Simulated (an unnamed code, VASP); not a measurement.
**One calculation of MgC2, two programs**

```
CELL_PARAMETERS angstrom
3.95078 0.00000 0.00000
0.00000 3.95078 0.00000
0.00000 0.00000 5.08683
ATOMIC_POSITIONS crystal
Mg 0.00000 0.00000 0.50000
Mg 0.50000 0.50000 0.00000
C 0.38766 0.61235 0.50000
C 0.11235 0.11235 0.00000
C 0.61235 0.38766 0.50000
C 0.88765 0.88765 0.00000
```

Alike in both runs: task single point; functional PBE; k mesh 5 × 5 × 5; occupations fermi-dirac, width 0.05 eV; no spin polarisation.

|  | VASP | unnamed code |
| --- | --- | --- |
| version | VASP 6.6.1 | unnamed code |
| potentials or method | VASP PAW PBE potentials, release 64 (Mg_sv, C) | unnamed-code PAW |
| plane-wave cutoff (eV) | 600 | 420 |
| valence electrons in the cell | 36 | 36 |

VASP gave:

| Property | Result |
| --- | --- |
| gap on the k mesh at the Fermi level (eV) | 2.75 |
| least direct gap on the mesh (eV) | 3.04 |
| rms of the force components (eV/Å) | 0.009 |

Problem. What did the unnamed code give for the same quantities?

Solution. gap on the k mesh at the Fermi level (eV): 2.75; least direct gap on the mesh (eV): 3.04; rms of the force components (eV/Å): 0.035.

Atom by atom the forces differ by 0.044 eV/Å (rms over components). The functional is the same, so the differences come from potentials, cutoffs and numerics.

Noted on VASP's run: the cutoff is short for stress, so the pressure is rough. Noted on the unnamed code's run: odd divisions of the mesh miss points on the zone boundary, where band edges often lie, so the gap on the mesh can be too wide.

Refining the calculation:

A setting needs another look in the VASP run above. ENCUT = 600 eV leaves little margin over the default cutoff (ENMAX) of the Mg_sv potential. An incomplete basis shows most in the stress, where it acts as a false pressure (Pulay stress), and so also in a relaxed cell. The usual choice for stresses is about 1.3 times the largest ENMAX.

So the calculation was run again with this line in the INCAR, and nothing else changed:

```
ENCUT = 650
```

|  | first run | second run |
| --- | --- | --- |
| pressure (GPa) | -1.37 | -1.55 |
| gap on the k mesh (eV) | 2.75 | 2.75 |

Here the changes are small in absolute terms, which could only be known by checking.

Both runs used VASP 6.6.1, the later one in a build with local bug fixes that don't change this comparison.

The programs were launched with these commands:

- VASP: `mpirun -np 1 vasp_std > vasp.out`
- unnamed code: `dft run input.yaml --threads 2 --pin off --max-ram 5632MiB --backend cpu --events-out ev --progress --plain --runs-dir out`
